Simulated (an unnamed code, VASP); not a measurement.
# Cross-check of CaGaSiH between VASP and the unnamed code, part 2 of 2

One calculation is typed for both programs; each brings its own data sets. How far apart do they land? The cell is taken from a series of runs on this material, whose earlier steps may have relaxed, scaled, displaced or heated it; both programs get it as it stands.

VASP 6.6.1 and the unnamed code.

So far: Starting point; the unnamed code: dielectric response, LDA.

### Step 3. VASP: dielectric response, LDA

Level of this step: LDA; plane waves and PAW (Ca_sv, Ga_d, Si, H) (VASP).

The same cell, functional (in two slightly different forms) and mesh now go to VASP, with its own data sets.

Lines of VASP's logs that name or quote its potential files are left out.

Contents of INCAR:

```
SYSTEM = CaGaSiH
PREC = Accurate
ENCUT = 400
EDIFF = 1E-08
NELM = 120
ISMEAR = 0
SIGMA = 0.01
LREAL = .FALSE.
ALGO = Normal
GGA = CA
NBANDS = 20
LORBIT = 11
LWAVE = .FALSE.
LCHARG = .FALSE.
ISIF = 2
LEPSILON = .TRUE.
LASPH = .TRUE.
GGA_COMPAT = .FALSE.
KPAR = 2
```

Contents of POSCAR:

```
CaGaSiH
1.0
    4.0911000000      0.0000000000      0.0000000000
   -2.0455500000      3.5429965294      0.0000000000
    0.0000000000      0.0000000000      4.7628000000
Ca Ga Si H
1 1 1 1
Direct
    0.3333333333      0.6666666667      0.0000000000
    0.0000000000      0.0000000000      0.5568000000
    0.6666666667      0.3333333333      0.4337000000
    0.0000000000      0.0000000000      0.9250000000
```

Contents of KPOINTS:

```
Automatic mesh
0
Gamma
6 6 4
0 0 0
```

PAW data sets: Ca_sv, Ga_d, Si and H (LDA family, release 64).

Started as:

```sh
mpirun -np 2 vasp_std
```

Numbers of over 12 decimals in the logs are rounded to 6 here.

Output:

```text
[banner, memory and clock lines left out]
running    2 mpi-ranks, on    1 nodes
 distrk:  each k-point on    1 cores,    2 groups
 distr:  one band on    1 cores,    1 groups

 POSCAR found type information on POSCAR CaGaSiH
 POSCAR found :  4 types and       4 ions
 LDA part: xc-table for (Slater(with rela. corr.)+CA(PZ))
 , standard interpolation
 POSCAR, INCAR and KPOINTS ok, starting setup
 FFT: planning ... GRIDC
 FFT: planning ... GRID_SOFT
 FFT: planning ... GRID
 WAVECAR not read
 entering main loop
       N       E                     dE             d eps       ncg     rms          rms(c)
DAV:   1     0.175120777165E+03    0.17512E+03   -0.11972E+04   960   0.149E+03
DAV:   2    -0.239771953798E+01   -0.17752E+03   -0.17361E+03   992   0.368E+02
DAV:   3    -0.168234726531E+02   -0.14426E+02   -0.14285E+02  1540   0.922E+01
DAV:   4    -0.174752659690E+02   -0.65179E+00   -0.64789E+00  1456   0.151E+01
DAV:   5    -0.174933865959E+02   -0.18121E-01   -0.18117E-01  1392   0.210E+00    0.576E+00
DAV:   6    -0.171136847788E+02    0.37970E+00   -0.54615E-01  1340   0.796E+00    0.321E+00
DAV:   7    -0.170092438401E+02    0.10444E+00   -0.39770E-01  1192   0.362E+00    0.642E-01
DAV:   8    -0.170088253750E+02    0.41847E-03   -0.40566E-02  1168   0.159E+00    0.227E-01
DAV:   9    -0.170084953148E+02    0.33006E-03   -0.31276E-03  1552   0.344E-01    0.607E-02
DAV:  10    -0.170085116304E+02   -0.16316E-04   -0.14666E-04  1480   0.786E-02    0.302E-02
DAV:  11    -0.170085160741E+02   -0.44437E-05   -0.13276E-05  1480   0.218E-02    0.735E-03
DAV:  12    -0.170085160339E+02    0.40194E-07   -0.21248E-06  1304   0.106E-02    0.197E-03
DAV:  13    -0.170085160146E+02    0.19312E-07   -0.17376E-07  1252   0.303E-03    0.751E-04
DAV:  14    -0.170085160144E+02    0.19691E-09   -0.17452E-08   932   0.881E-04
   1 F= -.17008516E+02 E0= -.17008516E+02  d E =-.646599E-16
 Linear response reoptimize wavefunctions to high precision
DAV:   1    -0.170085160143E+02    0.12233E-09   -0.34398E-09   992   0.357E-04
DAV:   2    -0.170085160143E+02   -0.18190E-10   -0.40691E-10   644   0.148E-04
 Linear response G [H, r] |phi>, progress :
  Direction:   1
       N       E                     dE             d eps       ncg     rms
RMM:   1    -0.686633965468E+02   -0.68663E+02    0.86878E+02  1311   0.271E+02
RMM:   2    -0.796025559075E+02   -0.10939E+02   -0.65781E+01  1984   0.473E+01
RMM:   3    -0.809258230731E+02   -0.13233E+01   -0.10952E+01  2154   0.133E+01
RMM:   4    -0.811306107618E+02   -0.20479E+00   -0.15589E+00  2520   0.490E+00
RMM:   5    -0.811979615496E+02   -0.67351E-01   -0.45426E-01  2618   0.234E+00
RMM:   6    -0.812242181288E+02   -0.26257E-01   -0.19420E-01  2661   0.133E+00
RMM:   7    -0.812331003926E+02   -0.88823E-02   -0.63351E-02  2669   0.770E-01
RMM:   8    -0.812372689923E+02   -0.41686E-02   -0.27223E-02  2703   0.460E-01
RMM:   9    -0.812388172182E+02   -0.15482E-02   -0.99828E-03  2689   0.275E-01
RMM:  10    -0.812393842254E+02   -0.56701E-03   -0.28388E-03  2684   0.167E-01
RMM:  11    -0.812397085853E+02   -0.32436E-03   -0.79859E-04  2657   0.104E-01
RMM:  12    -0.812398297137E+02   -0.12113E-03    0.10255E-03  2614   0.657E-02
RMM:  13    -0.812398889402E+02   -0.59226E-04    0.28895E-03  2581   0.431E-02
RMM:  14    -0.812399262151E+02   -0.37275E-04    0.48108E-04  2541   0.287E-02
[...]
RMM:  21    -0.812399497473E+02    0.16401E-04    0.93183E-04  2054   0.467E-03
RMM:  22    -0.812399638774E+02   -0.14130E-04    0.73378E-04  2017   0.418E-03
RMM:  23    -0.812399666776E+02   -0.28002E-05    0.67595E-04  1985   0.384E-03
RMM:  24    -0.812399515733E+02    0.15104E-04    0.91549E-04  1952   0.358E-03
RMM:  25    -0.812399647213E+02   -0.13148E-04    0.10133E-03  1924   0.343E-03
RMM:  26    -0.812399678742E+02   -0.31529E-05    0.83426E-04  1889   0.331E-03
RMM:  27    -0.812399525883E+02    0.15286E-04    0.10460E-03  1837   0.321E-03
RMM:  28    -0.812399663004E+02   -0.13712E-04    0.10144E-03  1805   0.316E-03
 Linear response G [H, r] |phi>, progress :
  Direction:   2
       N       E                     dE             d eps       ncg     rms
RMM:   1    -0.671647354819E+02   -0.67165E+02    0.82569E+02  1334   0.270E+02
RMM:   2    -0.841966775989E+02   -0.17032E+02   -0.68245E+01  2015   0.467E+01
RMM:   3    -0.850715648262E+02   -0.87489E+00   -0.93985E+00  2164   0.127E+01
RMM:   4    -0.852086454403E+02   -0.13708E+00   -0.14650E+00  2513   0.474E+00
[...]
RMM:  11    -0.275565669328E+01   -0.57337E-06    0.32956E-05  2261   0.587E-03
RMM:  12    -0.275565749438E+01   -0.80110E-06   -0.92567E-05  2169   0.375E-03
RMM:  13    -0.275565699421E+01    0.50018E-06   -0.40506E-05  2054   0.254E-03
RMM:  14    -0.275565744918E+01   -0.45497E-06   -0.47810E-05  1910   0.183E-03
RMM:  15    -0.275565705886E+01    0.39031E-06   -0.27626E-05  1837   0.135E-03
RMM:  16    -0.275565731841E+01   -0.25955E-06   -0.17756E-05  1745   0.103E-03
RMM:  17    -0.275565708527E+01    0.23314E-06   -0.20046E-05  1680   0.795E-04
RMM:  18    -0.275565725127E+01   -0.16600E-06   -0.10119E-05  1608   0.634E-04
RMM:  19    -0.275565710241E+01    0.14886E-06   -0.12589E-05  1541   0.514E-04
RMM:  20    -0.275565721144E+01   -0.10903E-06   -0.54831E-06  1491   0.431E-04
[...]
RMM:   8    -0.425241140074E+01   -0.13771E-02   -0.86647E-04  8061   0.105E-01    0.949E-03
RMM:   9    -0.425235408546E+01    0.57315E-04   -0.36503E-04  8077   0.605E-02    0.602E-03
RMM:  10    -0.425238165986E+01   -0.27574E-04   -0.31134E-04  8359   0.361E-02    0.285E-03
RMM:  11    -0.425235155646E+01    0.30103E-04   -0.17501E-04  8417   0.223E-02    0.117E-03
RMM:  12    -0.425235294981E+01   -0.13933E-05   -0.16931E-04  8376   0.141E-02    0.259E-04
RMM:  13    -0.425234995210E+01    0.29977E-05   -0.13251E-04  8639   0.944E-03    0.197E-04
RMM:  14    -0.425235319006E+01   -0.32380E-05   -0.17200E-04  8591   0.642E-03    0.185E-04
RMM:  15    -0.425235082175E+01    0.23683E-05   -0.87967E-05  8218   0.464E-03    0.567E-05
RMM:  16    -0.425235066614E+01    0.15561E-06   -0.97756E-05  8334   0.331E-03    0.385E-05
RMM:  17    -0.425235074549E+01   -0.79349E-07   -0.56854E-05  7434   0.246E-03    0.539E-05
RMM:  18    -0.425235093651E+01   -0.19102E-06   -0.53408E-05  6812   0.186E-03    0.910E-05
RMM:  19    -0.425235127325E+01   -0.33673E-06   -0.27817E-05  6716   0.149E-03    0.222E-04
RMM:  20    -0.425235099121E+01    0.28203E-06   -0.23848E-05  6275   0.116E-03    0.188E-04
RMM:  21    -0.425235116405E+01   -0.17283E-06   -0.12369E-05  6396   0.962E-04    0.129E-04
RMM:  22    -0.425235051406E+01    0.64999E-06   -0.22986E-05  6025   0.768E-04    0.125E-04
RMM:  23    -0.425235100858E+01   -0.49453E-06   -0.41631E-06  5957   0.649E-04    0.106E-04
RMM:  24    -0.425235047143E+01    0.53716E-06   -0.16830E-05  5139   0.546E-04    0.112E-04
 change of polarisation eV/A/(eV/A) component  1 :     8.119    -0.002     0.000
 dielectric tensor                  component  1 :    22.280    -0.006     0.000
 Linear response to external field, progress :
  Direction:   2
       N       E                     dE             d eps       ncg     rms          rms(c)
RMM:   1    -0.427701929572E+00   -0.42770E+00    0.13596E+01  2666   0.111E+01
RMM:   2    -0.425315807584E+01   -0.38255E+01   -0.24856E-01  4357   0.237E+00    0.224E+00
RMM:   3    -0.414036972317E+01    0.11279E+00   -0.14890E-01  4038   0.191E+00    0.124E+00
RMM:   4    -0.422058167123E+01   -0.80212E-01   -0.15544E-01  4122   0.193E+00    0.235E-01
RMM:   5    -0.424411703540E+01   -0.23535E-01   -0.23616E-02  4332   0.788E-01    0.596E-02
RMM:   6    -0.425062388547E+01   -0.65069E-02   -0.78752E-03  4690   0.351E-01    0.546E-02
RMM:   7    -0.425108477491E+01   -0.46089E-03   -0.22514E-03  4561   0.184E-01    0.246E-02
RMM:   8    -0.425242741718E+01   -0.13426E-02   -0.91821E-04  4946   0.107E-01    0.992E-03
RMM:   9    -0.425240600178E+01    0.21415E-04   -0.40077E-04  4997   0.618E-02    0.570E-03
RMM:  10    -0.425242974828E+01   -0.23747E-04   -0.21258E-04  5216   0.365E-02    0.268E-03
RMM:  11    -0.425239666587E+01    0.33082E-04   -0.92771E-05  5139   0.220E-02    0.933E-04
RMM:  12    -0.425239774185E+01   -0.10760E-05   -0.10359E-04  5267   0.138E-02    0.251E-04
RMM:  13    -0.425239505312E+01    0.26887E-05   -0.99775E-05  5330   0.898E-03    0.201E-04
RMM:  14    -0.425239787630E+01   -0.28232E-05   -0.64533E-05  5320   0.605E-03    0.138E-04
[...]
RMM:  20    -0.425239715284E+01    0.93307E-07   -0.32744E-05  4296   0.105E-03    0.204E-05
RMM:  21    -0.425239736916E+01   -0.21632E-06   -0.71671E-06  3941   0.840E-04    0.154E-05
RMM:  22    -0.425239707790E+01    0.29126E-06   -0.10978E-05  3685   0.678E-04    0.127E-05
RMM:  23    -0.425239738839E+01   -0.31049E-06   -0.33382E-07  3585   0.574E-04    0.217E-05
RMM:  24    -0.425239699985E+01    0.38853E-06    0.21903E-06  3482   0.491E-04    0.286E-05
RMM:  25    -0.425239741646E+01   -0.41660E-06    0.54547E-06  3392   0.431E-04    0.285E-05
RMM:  26    -0.425239699514E+01    0.42132E-06    0.88876E-06  3346   0.386E-04    0.242E-05
RMM:  27    -0.425239743261E+01   -0.43746E-06    0.80407E-06  3193   0.353E-04    0.244E-05
 change of polarisation eV/A/(eV/A) component  2 :    -2.033     8.119    -0.000
 dielectric tensor                  component  2 :    -5.329    22.280    -0.000
 Linear response to external field, progress :
  Direction:   3
       N       E                     dE             d eps       ncg     rms          rms(c)
RMM:   1    -0.897824654622E+00   -0.89782E+00    0.39097E+00  1335   0.986E+00
RMM:   2    -0.273504170991E+01   -0.18372E+01   -0.34655E-01  2170   0.227E+00    0.198E+00
RMM:   3    -0.253356013672E+01    0.20148E+00   -0.36762E-01  1930   0.233E+00    0.987E-01
RMM:   4    -0.257091270393E+01   -0.37353E-01   -0.20964E-01  2079   0.184E+00    0.380E-01
RMM:   5    -0.261143010008E+01   -0.40517E-01   -0.32208E-02  2188   0.843E-01    0.108E-01
RMM:   6    -0.262427652432E+01   -0.12846E-01   -0.13440E-02  2188   0.418E-01    0.621E-02
RMM:   7    -0.262710675179E+01   -0.28302E-02   -0.58237E-03  2263   0.237E-01    0.241E-02
RMM:   8    -0.262781854702E+01   -0.71180E-03   -0.26365E-03  2432   0.133E-01    0.105E-02
RMM:   9    -0.262800869983E+01   -0.19015E-03   -0.12283E-03  2455   0.768E-02    0.397E-03
RMM:  10    -0.262806401871E+01   -0.55319E-04   -0.58978E-04  2395   0.468E-02    0.252E-03
RMM:  11    -0.262804150847E+01    0.22510E-04   -0.33819E-04  2591   0.287E-02    0.118E-03
RMM:  12    -0.262804845970E+01   -0.69512E-05   -0.33311E-04  2582   0.176E-02    0.372E-04
RMM:  13    -0.262805160919E+01   -0.31495E-05   -0.15963E-04  2592   0.111E-02    0.258E-04
RMM:  14    -0.262805302808E+01   -0.14189E-05   -0.10053E-04  2580   0.736E-03    0.139E-04
[...]
RMM:  20    -0.262805394852E+01   -0.22560E-06   -0.12226E-05  2186   0.109E-03    0.317E-05
RMM:  21    -0.262805385540E+01    0.93125E-07   -0.14186E-05  1807   0.831E-04    0.412E-05
RMM:  22    -0.262805377080E+01    0.84597E-07   -0.81803E-06  1834   0.691E-04    0.983E-05
RMM:  23    -0.262805366004E+01    0.11076E-06   -0.13744E-05  1607   0.556E-04    0.111E-04
RMM:  24    -0.262805369908E+01   -0.39042E-07   -0.56752E-06  1691   0.481E-04    0.138E-04
RMM:  25    -0.262805364676E+01    0.52322E-07   -0.88333E-06  1537   0.407E-04    0.134E-04
RMM:  26    -0.262805365404E+01   -0.72836E-08   -0.40783E-06  1590   0.366E-04    0.141E-04
RMM:  27    -0.262805364696E+01    0.70816E-08   -0.59025E-06  1647   0.331E-04    0.137E-04
 change of polarisation eV/A/(eV/A) component  3 :     1.104     0.959     4.964
 dielectric tensor                  component  3 :     2.893     2.515    14.012
 Born effective charges drift removed
```

OUTCAR, selected parts (step 3):

```text
ion  position               nearest neighbor table
   1  0.333  0.667  0.000-   3 3.14   3 3.14   3 3.14
   2  0.000  0.000  0.557-   4 1.75   3 2.43   3 2.43   3 2.43
   3  0.667  0.333  0.434-   2 2.43   2 2.43   2 2.43   1 3.14   1 3.14   1 3.14
   4  0.000  0.000  0.925-   2 1.75

  LATTYP: Found a hexagonal cell.
 ALAT       =     4.0911000000
 C/A-ratio  =     1.1641856713

 Subroutine GETGRP returns: Found  6 space group operations
 (whereof  6 operations were pure point group operations)

The static configuration has the point symmetry C_3v.

 Found     24 irreducible k-points:

   k-points           NKPTS =     24   k-points in BZ     NKDIM =     24   number of bands    NBANDS=     20

   dimension x,y,z NGX =    28 NGY =   28 NGZ =   32
   dimension x,y,z NGXF=    56 NGYF=   56 NGZF=   64

   ENCUT  =  400.0 eV  29.40 Ry    5.42 a.u.   6.67  6.67  7.77*2*pi/ulx,y,z

   NELECT =      28.0000    total number of electrons

 k-points in reciprocal lattice and weights: Automatic mesh
   0.00000000  0.00000000  0.00000000       0.007
   0.16666667 -0.00000000  0.00000000       0.042
   0.33333333 -0.00000000  0.00000000       0.042
   0.50000000 -0.00000000  0.00000000       0.021
   0.16666667  0.16666667  0.00000000       0.042
   0.33333333  0.16666667  0.00000000       0.083
   0.33333333  0.33333333  0.00000000       0.014
   0.00000000  0.00000000  0.25000000       0.014
   0.16666667 -0.00000000  0.25000000       0.042
[...]
0.33333333  0.16666667  0.50000000       0.083
   0.33333333  0.33333333  0.50000000       0.014

 average (electrostatic) potential at core
       1 -45.0895       2 -66.8356       3 -85.9615       4 -31.7730

  Total       -2.0265722     -2.0265722     -1.8300622     -0.0000000      0.0000000      0.0000000
  in kB      -47.0326551    -47.0326551    -42.4720541     -0.0000000      0.0000000      0.0000000
  external PRESSURE =     -45.5124548 kB  Pullay stress =       0.0000000 kB

  energy-cutoff  :      400.00
  volume of cell :       69.04
      direct lattice vectors                 reciprocal lattice vectors
     4.091100000  0.000000000  0.000000000     0.244433038  0.141123480  0.000000000
    -2.045550000  3.542996529  0.000000000     0.000000000  0.282246960  0.000000000
     0.000000000  0.000000000  4.762800000     0.000000000  0.000000000  0.209960527

 POSITION                                       TOTAL-FORCE (eV/Angst)
 -----------------------------------------------------------------------------------
     -0.00000      2.36200      0.00000        -0.000000      0.000000     -0.039064
      0.00000      0.00000      2.65193         0.000000      0.000000      0.011090
      2.04555      1.18100      2.06563        -0.000000     -0.000000      0.041021
      0.00000      0.00000      4.40559         0.000000      0.000000     -0.013047
 -----------------------------------------------------------------------------------
    total drift:                               -0.000000      0.000000     -0.000437

 MACROSCOPIC STATIC DIELECTRIC TENSOR (including local field effects in DFT)
 ------------------------------------------------------
          22.280287     0.000000    -0.000000
          -0.000000    22.280287    -0.000000
           0.000000    -0.000000    14.011536
 ------------------------------------------------------

 PIEZOELECTRIC TENSOR (including local field effects)  for field in x, y, z        (C/m^2)
          XX          YY          ZZ          XY          YZ          ZX
  --------------------------------------------------------------------------------
  x     0.00000     0.00000     0.00000    -0.19455    -0.00000    -0.11840
  y    -0.19455     0.19455    -0.00000     0.00000    -0.11841     0.00000
  z     0.27228     0.27228    -0.53818     0.00000     0.00000     0.00000

 BORN EFFECTIVE CHARGES (including local field effects) (in |e|, cummulative output)
 ---------------------------------------------------------------------------------
 ion    1
    1     2.57928     0.00000     0.00000
    2    -0.00000     2.57928     0.00000
    3     0.00000     0.00000     2.65498
 ion    2
    1     1.36837     0.00000    -0.00000
    2     0.00000     1.36837     0.00000
    3     0.00000     0.00000     1.25023
 ion    3
    1    -2.78531     0.00000     0.00000
    2     0.00000    -2.78531     0.00000
    3     0.00000    -0.00000    -2.02998
 ion    4
    1    -1.16234     0.00000     0.00000
    2     0.00000    -1.16234     0.00000
    3     0.00000    -0.00000    -1.87523
```

### Step 4. Comparison

Known differences besides the potentials themselves: the two LDA forms differ slightly; fixed occupations in the unnamed code, narrow Gaussian smearing in VASP; VASP's response is taken on the typed mesh, the unnamed code refines its own for the field response alone; the cutoff is 420 eV in the unnamed code and 400 eV in VASP; VASP's log shows a relativistic correction to its local exchange, the unnamed code's none. Total energies have different zeros and are not compared.

Compared:

```
quantity  unnamed  VASP  difference
   ε∞ xx   17.29  22.28    -22.41 %
   ε∞ yy   17.29  22.28    -22.41 %
   ε∞ zz   14.21  14.01     +1.40 %
```

### Step 5. Summary of results

| Item | Value |
| --- | --- |
| difference in ε∞ xx (dielectric response, LDA) | -22 % |

What this shows: The difference in ε∞ xx is -22 % (dielectric response, LDA), beyond the 5 % picked in this series as the mark of a large difference. What causes the difference of the dielectric response, LDA pair stays open here. How closely two codes agree says nothing of how well the functional describes the real material.

### Going back: too coarse a k mesh for the dielectric tensor

The dielectric tensor of VASP's dielectric run in step 3 comes from a 6×6×4 mesh. It converges far more slowly with the k mesh than the energy does, because the transitions with the least energy weigh most and often lie in a small part of the zone. VASP doesn't warn of that, so only denser meshes can show it.

The rerun has a denser mesh. Changes to INCAR:

```diff
-KPAR = 2
+KPAR = 1
```

KPOINTS:

```
Automatic mesh
0
Gamma
24 24 16
0 0 0
```

VASP rounds the bands to 32 for these ranks. The runs of the test:

| run | k mesh | ε∞ xx | Born charge xx of the first Ca (e) | Born charge xx of the first Si (e) | Born charge xx of the first H (e) |
| --- | --- | --- | --- | --- | --- |
| first run | 6×6×4 | 22.280 | 2.579 | -2.785 | -1.162 |
| the same again | 6×6×4 | 22.280 | 2.579 | -2.785 | -1.162 |
| test | 9×9×6 | 18.361 | 2.375 | -2.441 | -1.336 |
| test | 12×12×8 | 17.516 | 2.345 | -2.380 | -1.376 |
| test | 18×18×12 | 17.243 | 2.339 | -2.365 | -1.388 |
| rerun | 24×24×16 | 17.223 | 2.339 | -2.364 | -1.388 |

The last step of the series changes these results by at most 0.021 in ε∞ and 0.001 e, which is about how well the rerun is converged in this setting. The first run was on 2 MPI ranks of Intel Xeon Platinum 8488C (Sapphire Rapids), shared host. The new runs used another build of VASP 6.6.1, on 16 MPI ranks of AMD EPYC (Zen 3) in a virtual machine, shared host.

ε∞ xx goes from 22.280 to 17.223 (-22.7 %), the Born charge xx of the first Ca goes from 2.579 to 2.339 e (-9.3 %) and the Born charge xx of the first Si goes from -2.785 to -2.364 e (-15.1 %). These values supersede the first ones. Other numbers and conclusions above still rest on the first settings, and may be off too.

Beside the unnamed code, whose run is unchanged and keeps its own mesh (differences are the unnamed code less VASP):

| quantity | unnamed code | VASP, first | VASP, rerun | difference, first | difference, rerun |
| --- | --- | --- | --- | --- | --- |
| ε∞ xx | 17.288 | 22.280 | 17.223 | -4.992 | +0.065 |
| ε∞ zz | 14.208 | 14.012 | 14.201 | +0.197 | +0.008 |

The rerun lies closer to the unnamed code in every row, so VASP's set-up was at least part of the first difference there.

[Lines on the potential files, build, host, timing and source positions are cut from VASP's logs without a mark.]

[Logs are printed without paths, hosts, clocks, repeated set-up lines and the standing remarks that a program may print on its own settings, such as how far it seeks lower states.]

[Hosts, paths, dates, database ids (printed as entryN), source tags and the programs' standing remarks are cut or masked in the printed files.]
